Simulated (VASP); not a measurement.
MgS:

```
Mg S
1.0
     2.58609    2.58609    0.00000
    -2.58609    2.58609    0.00000
     0.00000    2.58609    2.58609
Mg S
1 1
Cartesian
  0.0000 0.0000 0.0000
  0.0000 2.5861 0.0000
```

Base run:

- Program: VASP 6.6.1
- Functional: LDA
- Potentials or basis: VASP PAW LDA potentials, release 64 (Mg, S)
- Cutoff: 520 eV
- k mesh: 8 × 8 × 8
- Occupations: gaussian, width 0.01 eV
- Spin: no spin polarisation

Its results: band gap on the k mesh 2.60 eV, indirect (least direct gap 3.63 eV); pressure -2.6 GPa.

Task: The run is repeated on the same cell with these changes: potentials or basis from VASP PAW LDA potentials, release 64 (Mg, S) to VASP PAW LDA potentials, release 64 (Mg_sv, S); cutoff from 520 eV to 600 eV; further incar settings from ALGO = Normal; EDIFF = 1e-07; NBANDS = 11 to ALGO = Normal; EDIFF = 1e-06; NBANDS = 15; valence electrons from 8 to 16. What comes out?

Result: Band gap on the k mesh 2.63 eV, indirect (least direct gap 3.66 eV); pressure -2.0 GPa.

Caveats: the cutoff is under 1.25 times the usual one of these potentials, so pressure, stress and relaxed cells hold a basis-set (Pulay) error (some runs).

A k mesh can miss the band edges.

Refining the calculation:

There is a fault in the input of one of the VASP runs behind these results (MgS, LDA, 8×8×8 mesh, Mg_sv). ENCUT = 600 eV leaves little margin over the default cutoff (ENMAX) of the Mg_sv potential. An incomplete basis shows most in the stress, where it acts as a false pressure (Pulay stress), and so also in a relaxed cell. The usual choice for stresses is about 1.3 times the largest ENMAX.

The run was repeated with this line in the INCAR, all else as before:

```
ENCUT = 650
```

|  | first run | second run |
| --- | --- | --- |
| pressure (GPa) | -1.99 | -2.13 |
| gap on the k mesh (eV) | 2.63 | 2.63 |

Here the changes are small in absolute terms, which could only be known by checking.

Both runs used VASP 6.6.1, the later one in a build with local bug fixes that don't change this comparison. The second took 7.4 s on one core of an Intel Xeon 6975P-C, on a shared host.

Command line of the runs:

```sh
mpirun -np 1 vasp_std > vasp.out
```
